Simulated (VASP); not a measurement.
Crystal: Cr.

```
CELL_PARAMETERS angstrom
3.93243 0.00000 0.00000
0.00000 3.93243 0.00000
0.00000 0.00000 3.93243
ATOMIC_POSITIONS crystal
Cr 0.03000 0.03000 0.03000
Cr 0.47000 0.97000 0.53000
Cr 0.53000 0.47000 0.97000
Cr 0.97000 0.53000 0.47000
```

```yaml
Program: VASP 6.6.1
Task: relaxation of cell and atoms
Functional: PBE
Potentials_or_basis: VASP PAW PBE potentials, release 64 (Cr_pv)
Cutoff: 600 eV
k_mesh: 4 × 4 × 4
Occupations: gaussian, width 0.1 eV
Spin: no spin polarisation
```

At the start: pressure -31.6 GPa; volume 15.20 Å³/atom.

Question: Where does the relaxation end?

Answer: Over 12 steps the energy falls by 452.3 meV/atom and the volume is 11.90 Å³/atom (-21.7 %); space group Fm-3m (No. 225, to 0.05 Å).

The path:
| step | energy change (eV) | largest force (eV/Å) | pressure (GPa) | volume (Å³) |
| --- | --- | --- | --- | --- |
| 1 | 0.0000 | 0.1816 | -31.58 | 60.81 |
| 2 | 0.9246 | 1.9250 | 90.59 | 38.07 |
| 3 | -1.4749 | 0.8720 | -2.56 | 49.15 |
| 4 | -1.4799 | 0.9060 | -0.53 | 48.69 |
| 5 | -1.4802 | 0.9223 | 0.55 | 48.46 |
| 6 | -1.6069 | 0.6944 | 1.28 | 47.98 |
| 7 | -1.7838 | 0.1602 | 5.31 | 46.66 |
| 8 | -1.7147 | 0.0040 | -11.30 | 50.17 |
| 9 | -1.8046 | 0.0928 | -0.65 | 47.76 |
| 10 | -1.8046 | 0.0941 | -0.54 | 47.74 |
| 11 | -1.8072 | 0.0594 | -0.35 | 47.69 |
| 12 | -1.8090 | 0.0025 | 0.03 | 47.61 |

Final structure:
```
CELL_PARAMETERS angstrom
3.62439 0.00000 0.00000
0.00000 3.62439 0.00000
0.00000 0.00000 3.62439
ATOMIC_POSITIONS crystal
Cr 0.00010 0.00010 0.00010
Cr 0.49990 0.99990 0.50010
Cr 0.50010 0.49990 0.99990
Cr 0.99990 0.50010 0.49990
```

Caveat: the k points lie up to 0.43 Å⁻¹ apart in the final cell; the volume moved by over 15 % at a fixed basis, so the end points are rough; the run has no spin polarisation.

Cost: the PBE cell relaxation behind this (4 atoms in its input) took 4.2 min of wall time on one MPI rank of Intel Xeon Platinum 8488C (Sapphire Rapids). Command: `mpirun -np 1 vasp_std > vasp.out`. The host was shared with other jobs.

Follow-up:

There is a warning in the output of the VASP run above:

```
Your highest band is occupied at some k-points! Unless you are
performing a calculation for an insulator or semiconductor, without
unoccupied bands, you have included TOO FEW BANDS!! Please increase
the parameter NBANDS in file INCAR to ensure that the highest band
is unoccupied at all k-points. It is always recommended to include
a few unoccupied bands to accelerate the convergence of
molecular-dynamics runs (even for insulators or semiconductors),
since the presence of unoccupied bands improves wavefunction
prediction and helps to suppress 'band-crossings'.
```

With 28 bands the highest one wasn't always empty. A run without an empty band can't tell whether further states should be occupied, and if they should, its results are off.

The run was repeated with this line in the INCAR, all else as before:

```
NBANDS = 40
```

The warning no longer appears.

|  | first run | second run |
| --- | --- | --- |
| relaxed volume per atom (Å³) | 11.90 | 11.90 |
| relaxed length of the first cell vector (Å) | 3.624 | 3.624 |

Here the values hardly move, which could only be known by checking.

Both runs used VASP 6.6.1, the later one in a build with local bug fixes. The second took 156 s on one core of an Intel Xeon 6975P-C, on a shared host.
